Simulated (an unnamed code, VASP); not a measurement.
# WS2 in two plane-wave programs, part 2 of 2

Wanted: the spread between two codes on one cell, functional and k mesh. The cell is taken from a series of runs on this material, whose earlier steps may have relaxed, scaled, displaced or heated it; both programs get it as it stands.

VASP 6.6.1 and the unnamed code, in part a development build.

So far: Starting point; VASP: G0W0 gap, PBE.

In doubt: GW ran without a cut-off Coulomb interaction for the vacuum, so the values of those runs are not to be relied on.

## 3. The unnamed code: G0W0 gap, PBE

Level of this step: the unnamed code beside VASP: G0W0 on Kohn-Sham DFT, plane waves, PBE (unnamed code).

The unnamed code runs on its PAW soft_1 files.

The same cell, functional and mesh now go to the unnamed code, which takes its cutoff from its data sets.

input.yaml reads:

```yaml
crystal:
  lattice:
    - [3.1567509194, 0.0, 0.0]
    - [-1.5783754597, 2.7338264896, 0.0]
    - [0.0, 0.0, 22.2]
  atoms:
    - { symbol: W, position: [0.3333333333, 0.6666666667, 0.3626386438] }
    - { symbol: S, position: [0.6666666667, 0.3333333333, 0.4335762724] }
    - { symbol: S, position: [0.6666666667, 0.3333333333, 0.2916187618] }
    - { symbol: W, position: [0.6666666667, 0.3333333333, 0.6373613562] }
    - { symbol: S, position: [0.3333333333, 0.6666666667, 0.7083812382] }
    - { symbol: S, position: [0.3333333333, 0.6666666667, 0.5664237276] }
  periodic: [true, true, true]
kpoints:
  mp_grid: { grid: [6, 6, 1] }
hamiltonian:
  xc: pbe
  pseudopotentials: { kind: paw, paw: { folder: soft_1 } }
scf:
  occupations: { method: fixed }
gw:
  n_empty_bands: 249
  ecut_chi: 69.0
  qp_bands: [v2, c2]
  qp_kpoints: band_edges
  screening: { model: contour_deformation }
```

Run with:

```console
> dft run input.yaml --threads 4 --pin off --max-ram 17510MiB --backend cpu --events-out ev --progress --plain --runs-dir out
```

Numbers of over 12 decimals in the logs are rounded to 6 here.

Log:

```text
Engine: dft (development build), aarch64-unknown-linux-gnu
Pseudopotentials: kind: paw
Pseudopotential: W, paw, valence charge 14, recommended cutoff 420 eV (normal), soft_1/W.paw
Pseudopotential: S, paw, valence charge 6, recommended cutoff 420 eV (normal), soft_1/S.paw
Functional definition: PBE
  parameter kappa = 0.804
  parameter beta = 0.066725
  exchange = pbe_x(kappa = kappa, mu = beta*pi^2/3)
  correlation = pbe_c(beta = beta)
davidson cushion auto → on  (no smearing: the cushion is to keep the highest requested band from converging to the state above it; pin scf.eigensolver.cushion to override)
Crystal: 6 atoms, lattice volume = 191.586 Å³
Basis set: ecut = 420 eV, 3711 PW (Γ)
Bands: 32, of which v1, the nominal top of the filled ones, is band 26 counted from 1 (25 counted from 0)
Symmetry: 12 space group operations
Space group: P-3m1 (ITA 164), of the structure as read, at distance tolerance 5.8e-5 Å
k-points: 7 of 36
Non-local potential: W, projectors of the file, l = 0: 3, l = 1: 2, l = 2: 2, l = 3: 1
Non-local potential: S, projectors of the file, l = 0: 2, l = 1: 2, l = 2: 1
PAW form: soft (Blöchl's): semilocal exchange-correlation on the pseudo side does not see the compensation charge
PAW one-centre angular grid: W, 590 points (default); XC on 64 Gauss nodes
PAW one-centre angular grid: S, 110 points (default); XC on 64 Gauss nodes
Initial density: superposition of atomic densities (neutral atoms: chi_scale 0, normalization atom)
Initial wavefunctions: pseudopotential atomic-orbital guess
Functional: x = pbe(κ = 0.804, μ = 0.219515), c = pbe(β = 0.066725)
iter 1 solved again at ethr=5.02e-3 eV; its pass at ethr=1.00e-1 eV (dr2=2.61e0 eV) is discarded
SCF iter   1: F=—  HF=-24385.780151 eV  |F-HF|=—  |Δ(HF+E_count)|=         —  Δρ=3.48e-2  dr2=2.61e0  ethr=5.02e-3  ⟨swp⟩=3.4  Hψ=1234  notcnv=0
PPCG with updated residuals makes no iteration of this SCF: the run types basis.precision: f64, or is of a kind whose eigensolves stay in double precision
preconditioner: auto → none  [insulator: Δε(μ)=1.362 eV  Ē_g=8.752 eV  n_scr=14 (ndim 8)  ℏωp=16.1 eV  f_vac=0.431  ε∞_Penn≈4.4]
SCF iter   2: F=—  HF=-24385.059831 eV  |F-HF|=—  |Δ(HF+E_count)|=   7.20e-1  Δρ=1.50e-2  dr2=5.12e-1  ethr=5.01e-3  ⟨swp⟩=3.1  Hψ=636  notcnv=0  defer=1
SCF iter   3: F=—  HF=-24385.141601 eV  |F-HF|=—  |Δ(HF+E_count)|=   8.18e-2  Δρ=1.33e-2  dr2=1.06e0  ethr=9.84e-4  ⟨swp⟩=4.1  Hψ=633  notcnv=0
SCF iter   4: F=—  HF=-24384.991999 eV  |F-HF|=—  |Δ(HF+E_count)|=   1.50e-1  Δρ=5.90e-3  dr2=1.21e-1  ethr=9.84e-4  ⟨swp⟩=3.4  Hψ=581  notcnv=0
SCF iter   5: F=—  HF=-24385.032656 eV  |F-HF|=—  |Δ(HF+E_count)|=   4.07e-2  Δρ=5.30e-3  dr2=5.46e-1  ethr=2.33e-4  ⟨swp⟩=4.1  Hψ=606  notcnv=0  retreat(t=0.30)
SCF iter   6: F=—  HF=-24384.984217 eV  |F-HF|=—  |Δ(HF+E_count)|=   4.84e-2  Δρ=4.80e-3  dr2=3.14e-2  ethr=2.33e-4  ⟨swp⟩=3.7  Hψ=567  notcnv=0
SCF iter   7: F=—  HF=-24384.981781 eV  |F-HF|=—  |Δ(HF+E_count)|=   2.44e-3  Δρ=4.15e-3  dr2=1.53e-2  ethr=6.05e-5  ⟨swp⟩=2.0  Hψ=497  notcnv=0
SCF iter   8: F=—  HF=-24384.980865 eV  |F-HF|=—  |Δ(HF+E_count)|=   9.16e-4  Δρ=1.69e-3  dr2=2.92e-3  ethr=2.94e-5  ⟨swp⟩=2.4  Hψ=501  notcnv=0
iter 9 solved again at ethr=7.04e-8 eV; its pass at ethr=5.62e-6 eV (dr2=3.66e-5 eV) is discarded
SCF iter   9: F=—  HF=-24384.980694 eV  |F-HF|=—  |Δ(HF+E_count)|=   1.72e-4  Δρ=1.34e-4  dr2=3.66e-5  ethr=7.04e-8  ⟨swp⟩=4.0  Hψ=1231  notcnv=0
SCF iter  10: F=—  HF=-24384.980686 eV  |F-HF|=—  |Δ(HF+E_count)|=   7.73e-6  Δρ=2.79e-5  dr2=6.55e-7  ethr=7.03e-8  ⟨swp⟩=3.0  Hψ=544  notcnv=0
SCF iter  11: F=-24384.980686 eV  HF=-24384.980686 eV  |F-HF|=2.15e-8  |Δ(HF+E_count)|=   2.45e-7  Δρ=6.59e-6  dr2=6.61e-8  ethr=1.26e-9  ⟨swp⟩=3.9  Hψ=684  notcnv=0
SCF 1 converged in 11 iterations: F = -24384.980686 eV  dr2 = 6.61e-8
  greatest PAW one-centre occupation: 0.999 electrons in one spin orbital (limit 2), on the W atom at site 3 (counted from 0), in its partial waves of l = 0
NSCF: frozen V_eff on 1 k-points
NSCF: frozen V_eff on 1 k-points
[...]
G₀W₀ screening: q 1/7
[... further progress lines ...]
SCF converged after 11 iterations
Free energy (F): -24384.980686 eV
Harris-Foulkes:  -24384.980686 eV  (|F-HF|=2.15e-8)
Internal energy: -24384.980686 eV  (E = F + TS)
E sigma→0 (E₀):  -24384.980686 eV
Fermi energy:    4.017806 eV
--- Per-component energies (eV) ---
  E_band       = -761.478050
  E_kinetic    = 1269.323381
  E_local      = -28284.624284  (includes V_loc(G=0)·N_el)
  E_nonlocal   = 87.686902
  E_hartree    = 13662.014576
  E_xc         = -892.228017
  E_vxc        = -795.316374  (∫ρ·V_xc dr)
  E_paw        = -19589.427954  (= ΣΔE_a)
  E_vpaw       = -362.554130  (= ΣTr[D̂ρ^β])
  E_aug_tail   = 0.000309  (compensation charges beyond the density's cutoff)
  E_ewald      = 9362.274401
  E_smearing   = -0.000000  (= −TS)
  E_closure    = -0.000000  (closes the sum)
  Σ components = -24384.980686   (vs F -24384.980686, Δ=0.00e0)
--- Band table (eV; the first three rows and the last of 7) ---
  k-point 0: bands = [... 22 lower, 2.0527, 2.0527, 3.2794, 4.0178, 6.5304, 6.5304, 6.5472, 6.5472, ... 2 higher]
  k-point 1: bands = [... 22 lower, 2.0088, 2.4044, 3.1033, 3.3446, 5.8757, 6.1701, 6.2765, 6.4139, ... 2 higher]
  k-point 2: bands = [... 22 lower, 2.0160, 2.0900, 2.2908, 2.4495, 6.0325, 6.1805, 6.2750, 6.4095, ... 2 higher]
  k-point 6: bands = [... 22 lower, 1.2064, 1.2064, 3.5406, 3.6577, 5.5381, 5.5381, 6.5368, 7.1998, ... 2 higher]
fft plans: ranked — 6 lengths (probe disabled); 4 noted on the structural route
--- G₀W₀: contour deformation, n_omega = 16, frequency_scale = 25.0000 eV, 36 q-points, 249 empty bands' worth ---
  ε⁻¹(q→0, 0) head = 0.173790
  undamped window: 1.0945 to 1.6118 eV across q-mesh
  static-remainder magnitude (band-truncation diagnostic): 0.0000 eV
  bands read: the sum over 275 bands ends inside a degenerate multiplet in 1 slot, whose members it reads at an even weight; the widest, k=6: bands 275 to 276 (counted from 1) at 1/2 each
  gw.qp_kpoints: band_edges: 5 of 7 stored k-points solved, in 1 pass; an edge of the gap read off the rows below is read off those points alone
    valence top: of the k-points left out ik 3 came nearest to being solved in a further pass, in band 26 (counted from 1, as in the quasiparticle table): it holds the edge there only if its correction is more favourable than any solved in that band by at least 1.327 eV; those differ by 0.064 eV
    conduction bottom: of the k-points left out ik 2 came nearest to being solved in a further pass, in band 27 (counted from 1, as in the quasiparticle table): it holds the edge there only if its correction is more favourable than any solved in that band by at least 0.647 eV; those differ by 0.108 eV
    ik  band        ε_KS         Σx   Σc(E_QP)       V_xc       Z   E_QP_lin       E_QP  E_QP is
     0    25      3.2794   -18.2702     1.1253   -17.0040  0.7483     3.1381     3.1385  root
     0    26      4.0178   -19.1736     0.8834   -18.2484  0.7529     3.9760     3.9761  root
     0    27  beyond_window: the residue of the level at 5.3860 eV is asked at E = 6.5304 eV, beyond the undamped window of 1.0945 eV
     0    28  beyond_window: the residue of the level at 5.3860 eV is asked at E = 6.5304 eV, beyond the undamped window of 1.0945 eV
     1    25      3.1033   -18.9368     1.2680   -17.5530  0.7458     2.9873     2.9875  root
     1    26      3.3446   -19.1852     1.1766   -17.9339  0.7488     3.2698     3.2699  root
     1    27      5.8757   -13.0889    -3.5858   -17.2734  0.7536     6.4818     6.4744  root
     1    28      6.1701   -13.2876    -3.6886   -17.6109  0.7497     6.8141     6.8047  root
     4    25  beyond_window: the residue of the level at 4.0178 eV is asked at E = 2.7142 eV, beyond the undamped window of 1.0945 eV
     4    26  beyond_window: the residue of the level at 4.0178 eV is asked at E = 2.7331 eV, beyond the undamped window of 1.0945 eV
     4    27      5.3860   -13.0857    -3.4444   -17.0979  0.7597     5.9596     5.9537  root
     4    28      5.8369   -13.5832    -3.6469   -17.8636  0.7529     6.4790     6.4704  root
     5    25      2.9449   -18.8195     1.2934   -17.3993  0.7487     2.8179     2.8182  root
     5    26      3.0418   -19.0673     1.2526   -17.7093  0.7492     2.9363     2.9365  root
     5    27      6.0318   -14.5591    -3.7374   -18.9241  0.7500     6.6680     6.6593  root
     5    28  beyond_window: the residue of the level at 5.3860 eV is asked at E = 6.8723 eV, beyond the undamped window of 1.4863 eV
     6    25      3.5406   -18.7918     0.7654   -17.9488  0.7531     3.4629     3.4630  root
     6    26      3.6577   -19.0667     0.7279   -18.2872  0.7532     3.6061     3.6062  root
     6    27      5.5381   -15.7352    -3.5029   -19.9138  0.7530     6.2226     6.2138  root
     6    28      5.5381   -15.7352    -3.5029   -19.9138  0.7530     6.2226     6.2138  root
```

It took 71 s on 4 threads of Arm Neoverse V1, shared host; peak memory 1.2 GiB.

## 4. Side by side

Known differences besides the potentials themselves: fixed occupations in the unnamed code, narrow Gaussian smearing in VASP; the cutoff is 420 eV in the unnamed code and 340 eV in VASP; the unnamed code integrates over frequency by contour deformation, VASP on a grid of NOMEGA points; the unnamed code's G0W0 levels solve the quasiparticle equation, VASP's are linearised. Total energies have different zeros and are not compared.

Compared:

```
                   quantity  unnamed  VASP  difference
  G0W0 gap on the mesh (eV)    1.98  2.04       -0.07
Kohn-Sham gap under it (eV)    1.37  1.37        0.00
```

VASP's log warns that its frequency grid doesn't suit quasiparticle energies on this mesh. Where the cell holds vacuum, a pressure given here is an average over it and none of the material.

## 5. Results

| Quantity | Value |
| --- | --- |
| difference in G0W0 gap on the mesh (G0W0 gap, PBE) | -0.065 eV |

What this shows: The difference in G0W0 gap on the mesh is -0.065 eV (G0W0 gap, PBE). Such differences can come from data sets, numerical settings and the points named under the comparisons, not from the functional's error against experiment.

## Going back to the frequency grid

The main run discussed here is from an earlier part, so its input isn't shown above.

Before these numbers are used, one warning in the log of VASP's G0W0 run needs an answer:

```text
 -----------------------------------------------------------------------------
|                                                                             |
|           W    W    AA    RRRRR   N    N  II  N    N   GGGG   !!!           |
|           W    W   A  A   R    R  NN   N  II  NN   N  G    G  !!!           |
|           W    W  A    A  R    R  N N  N  II  N N  N  G       !!!           |
|           W WW W  AAAAAA  RRRRR   N  N N  II  N  N N  G  GGG   !            |
|           WW  WW  A    A  R   R   N   NN  II  N   NN  G    G                |
|           W    W  A    A  R    R  N    N  II  N    N   GGGG   !!!           |
|                                                                             |
|     Automatic setting of frequency mesh for GW failed. Frequency mesh       |
|     properly not suitable for determining QP energies. Consider             |
|     increasing number of kpoints.                                           |
|                                                                             |
 -----------------------------------------------------------------------------
```

With NOMEGA = 64 and the range left to VASP, the grid reaches 183 eV, and near 10 eV its points lie 0.70 eV apart. Its first step, 0.80 eV, is too large beside a starting gap of 1.37 eV. The warning suggests more k points, but the grid itself can be refined on the same mesh. A coarse grid also brings a wide broadening, because the default CSHIFT goes as OMEGAMAX/NOMEGA, and that shifts the quasiparticle levels.

The cure is more frequencies, with the end of the grid's dense part (OMEGAMAX) set by hand. CSHIFT is fixed as well, or the broadening would change with every grid. After a fresh ground state and empty bands, the GW step runs with these changes:

```diff
-NOMEGA = 64
+NOMEGA = 384
+MAXMEM = 1400
+OMEGAMAX = 30
+CSHIFT = 0.2
```

MAXMEM only caps each rank's memory. Started by `mpirun -np 25 vasp_std`, it gives these band edges in OUTCAR:

```text
 k-point   1 :       0.0000    0.0000    0.0000
  band No.  KS-energies  QP-energies   sigma(KS)   V_xc(KS)     V^pw_x(r,r')   Z            occupation Imag(sigma)
    ...
     26       1.8928       1.9440     -14.8118     -14.8784     -15.7842       0.7682       2.0000       0.0169
    ...
 k-point   5 :       0.1667    0.1667    0.0000
  band No.  KS-energies  QP-energies   sigma(KS)   V_xc(KS)     V^pw_x(r,r')   Z            occupation Imag(sigma)
    ...
     27       3.2594       3.8303     -13.2420     -13.9810      -9.9693       0.7725       0.0000      -0.0349
```

One finer run alone wouldn't show convergence, so it is part of a series:

| run | NOMEGA | OMEGAMAX (eV) | CSHIFT (eV) | spacing near 10 eV (eV) | grid warning | gap (eV) |
| --- | --- | --- | --- | --- | --- | --- |
| first run | 64 | default | default | 0.70 | yes | 2.043 |
| the same again | 64 | default | default | 0.70 | yes | 2.043 |
| test | 192 | 30 | 0.4 | 0.29 | no | 1.904 |
| test | 192 | 30 | 0.2 | 0.29 | no | 1.886 |
| rerun | 384 | 30 | 0.2 | 0.15 | no | 1.886 |

Doubling the grid from 192 to 384 points moves the gap by 1 meV, and the warning is gone. Halving the broadening from 0.4 to 0.2 eV moves it by 19 meV. That leaves about 0.02 eV of doubt from the frequency integration. Differences are taken before rounding. The first run was on 1 × NVIDIA H100 80GB HBM3 (shared with other runs) with 1 MPI rank × 3 threads of AMD EPYC 7R13 (Zen 3), shared host. The new runs used another build of VASP 6.6.1, on 25 MPI ranks of AMD EPYC (Zen 4) in a virtual machine, shared host.

The quasiparticle gap on this mesh is 1.89 eV, not 2.04 eV: the first grid put it 0.16 eV (8 %) too high. The GW correction to the starting gap is +0.52 eV in place of +0.68 eV. Any other number that rests on VASP's first quasiparticle levels is still that of the coarse grid. The reruns keep the bands, response cutoff and k mesh of the first, so they say nothing about convergence in those.

Beside the unnamed code, whose run is unchanged:

| quantity (eV) | unnamed code | VASP, first | VASP, rerun | difference, first | difference, rerun |
| --- | --- | --- | --- | --- | --- |
| G0W0 gap | 1.98 | 2.04 | 1.89 | -0.07 | +0.09 |

The two programs' G0W0 gaps were 0.07 eV apart, and now are 0.09 eV apart. The difference has changed sign.

[Lines on the potential files, build, host, timing and source positions are cut from VASP's logs without a mark.]

[Logs are printed without paths, hosts, clocks, repeated set-up lines and the standing remarks that a program may print on its own settings, such as how far it seeks lower states.]

[Hosts, paths, dates, database ids (printed as entryN), source tags and the programs' standing remarks are cut or masked in the printed files.]

[VASP runs that did not converge can be left out without a line of their own.]
